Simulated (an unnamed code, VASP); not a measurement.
# Two plane-wave programs on ZrPdSe3

```xyz
5
Lattice="4.7164 0.0000 0.0000 0.0000 4.7164 0.0000 0.0000 0.0000 4.7164" Properties=species:S:1:pos:R:3 pbc="T T T"
Zr    0.0000    0.0000    0.0000
Pd    2.3582    2.3582    2.3582
Se    0.0000    2.3582    2.3582
Se    2.3582    2.3582    0.0000
Se    2.3582    0.0000    2.3582
```

Change from the starting cell: species swapped into the DyRh3C type (Pm-3m, No. 221).

Alike in both runs: task relaxation of cell and atoms; functional PBE; k mesh 4 × 4 × 4; occupations gaussian, width 0.1 eV; no spin polarisation.

```csv
,VASP,unnamed code
version,VASP 6.6.1,unnamed code
potentials or method,"VASP PAW PBE potentials, release 64 (Zr_sv, Pd, Se), cutoff 500 eV","scalar-relativistic, plane waves, PAW"
valence electrons in the cell,40,78
```

```tsv
	VASP	unnamed code	unnamed code less VASP
gap on the k mesh at the Fermi level, each at its own relaxed structure (eV)	none	none	-
relaxed volume (Å³/atom)	22.91	22.90	-0.003
relaxed cell length with the largest relative difference (Å)	4.856	4.856	-0.0002
```

A gap of «none» marks a metal or a gap that the smearing closes. VASP's potentials hold 40 valence electrons a cell and the unnamed code's 78, so a difference there can come from the potentials and not from the codes.

Noted on VASP's run: too few bands were computed for a metal, which may touch its energy and stress.

How long it took:

|  | VASP | unnamed code |
| --- | --- | --- |
| wall time | not given | 14 s |
| run on | 1 core | 1 thread |
| processor | AMD EPYC 7R13 (Zen 3) | Arm Neoverse V1 |
| launch command | `mpirun -np 1 vasp_std > vasp.out` | `dft run input.yaml --threads 1 --pin off --max-ram 2560MiB --backend cpu --events-out ev --progress --plain --runs-dir out` |

Each time is that of a single run on a host shared with other jobs, which can slow it. The unnamed code's time covers its whole relaxation, of 4 steps. The unnamed code was a development build.

Refining the calculation:

There is a warning in the output of the VASP run above:

```
Your highest band is occupied at some k-points! Unless you are
performing a calculation for an insulator or semiconductor, without
unoccupied bands, you have included TOO FEW BANDS!! Please increase
the parameter NBANDS in file INCAR to ensure that the highest band
is unoccupied at all k-points. It is always recommended to include
a few unoccupied bands to accelerate the convergence of
molecular-dynamics runs (even for insulators or semiconductors),
since the presence of unoccupied bands improves wavefunction
prediction and helps to suppress 'band-crossings'.
```

With 24 bands the highest one wasn't always empty. A run without an empty band can't tell whether further states should be occupied, and if they should, its results are off.

The run was repeated with this line in the INCAR, all else as before:

```
NBANDS = 34
```

The warning no longer appears.

|  | first run | second run |
| --- | --- | --- |
| relaxed volume per atom (Å³) | 22.91 | 22.90 |
| relaxed length of the first cell vector (Å) | 4.856 | 4.856 |

Here the values hardly move, which could only be known by checking.

Both runs used VASP 6.6.1, the later one in a build with local bug fixes.
